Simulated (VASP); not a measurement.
Wanted: the native input for a VASP 6.6.1 run.

```yaml
Task: relaxation of cell and atoms
Functional: PBE
Potentials_or_basis: VASP PAW PBE potentials, release 64 (Zr_sv, W_sv, S)
Cutoff: 600 eV
k_mesh: 4 × 4 × 4
Occupations: gaussian, width 0.1 eV
Spin: collinear spin, ferrimagnetic start
Starting_moments: "[0.94, -0.01, -0.04, -0.04, -0.04] μB"
Dipole_correction: no
Further_INCAR_settings: ALGO = Normal; EDIFF = 1e-06; IBRION = 2; EDIFFG = -0.04; NSW = 90; ISIF = 3
```

The structure of ZrWS3 lies in POSCAR:

```
ZrWS3
1.0
    4.5872932600      0.0000000000      0.0000000000
    0.0000000000      4.5872932600      0.0000000000
    0.0000000000      0.0000000000      4.5872932600
Zr W S
1 1 3
Direct
    0.0000000000      0.0000000000      0.0000000000
    0.5000000000      0.5000000000      0.5000000000
    0.0000000000      0.5000000000      0.5000000000
    0.5000000000      0.5000000000      0.0000000000
    0.5000000000      0.0000000000      0.5000000000
```

These files were run (other wordings do the same):

INCAR

```
PREC = Accurate
ENCUT = 600
EDIFF = 1E-6
ISMEAR = 0
SIGMA = 0.1
LREAL = False
LASPH = True
NELM = 150
ALGO = Normal
ISIF = 3
LWAVE = False
LCHARG = False
ISPIN = 2
MAGMOM = 0.94 -0.01 -0.04 -0.04 -0.04
LORBIT = 11
LMAXMIX = 4
GGA = PE
IBRION = 2
NSW = 90
EDIFFG = -0.04
```

KPOINTS

```
Automatic mesh
0
Gamma
  4 4 4
```

Potentials or basis: VASP PAW PBE potentials, release 64 (Zr_sv, W_sv, S).

Launch:

```bash
$ cat potpaw_PBE.64/Zr_sv/POTCAR potpaw_PBE.64/W_sv/POTCAR potpaw_PBE.64/S/POTCAR > POTCAR
$ mpirun -np 1 vasp_std > vasp.out
```

It gave:

* Relaxed volume: 20.10 Å³/atom
* Relaxed cell: a = 4.649 Å, b = 4.649 Å, c = 4.649 Å, α = 90.00°, β = 90.00°, γ = 90.00°
* Space group after relaxing (to 0.05 Å): Pm-3m (No. 221)
* Energy gained by relaxing: 11.7 meV/atom
* Ionic steps: 3
* Pressure after relaxing: 0.0 GPa
* Net moment: 0.95 μB per cell
* Site moments: Zr +0.79; W -0.02; S -0.04 μB
* Valence electrons inside the program's atomic spheres: Zr 9.48; W 12.11; S 3.75

Run time: 110 s on 1 thread of Intel(R) Xeon(R) 6975P-C (Granite Rapids), on a shared host, peak memory 0.32 GiB.

A second look at the settings:

The output of the VASP run above holds a warning:

```
Your highest band is occupied at some k-points! Unless you are
performing a calculation for an insulator or semiconductor, without
unoccupied bands, you have included TOO FEW BANDS!! Please increase
the parameter NBANDS in file INCAR to ensure that the highest band
is unoccupied at all k-points. It is always recommended to include
a few unoccupied bands to accelerate the convergence of
molecular-dynamics runs (even for insulators or semiconductors),
since the presence of unoccupied bands improves wavefunction
prediction and helps to suppress 'band-crossings'.
```

With 26 bands the highest one wasn't always empty. A run without an empty band can't tell whether further states should be occupied, and if they should, its results are off.

So the calculation was run again with this line in the INCAR, all else as before:

```
NBANDS = 37
```

The warning no longer appears.

|  | first run | second run |
| --- | --- | --- |
| relaxed volume per atom (Å³) | 20.10 | 20.10 |
| relaxed length of the first cell vector (Å) | 4.649 | 4.649 |
| size of the cell's net moment (μB) | 0.95 | 0.95 |

Here the values hardly move, which could only be known by checking.

Both runs used VASP 6.6.1, the later one in a build with local bug fixes. The second took 248 s on one core of an Intel Xeon Platinum 8375C, on a shared host.
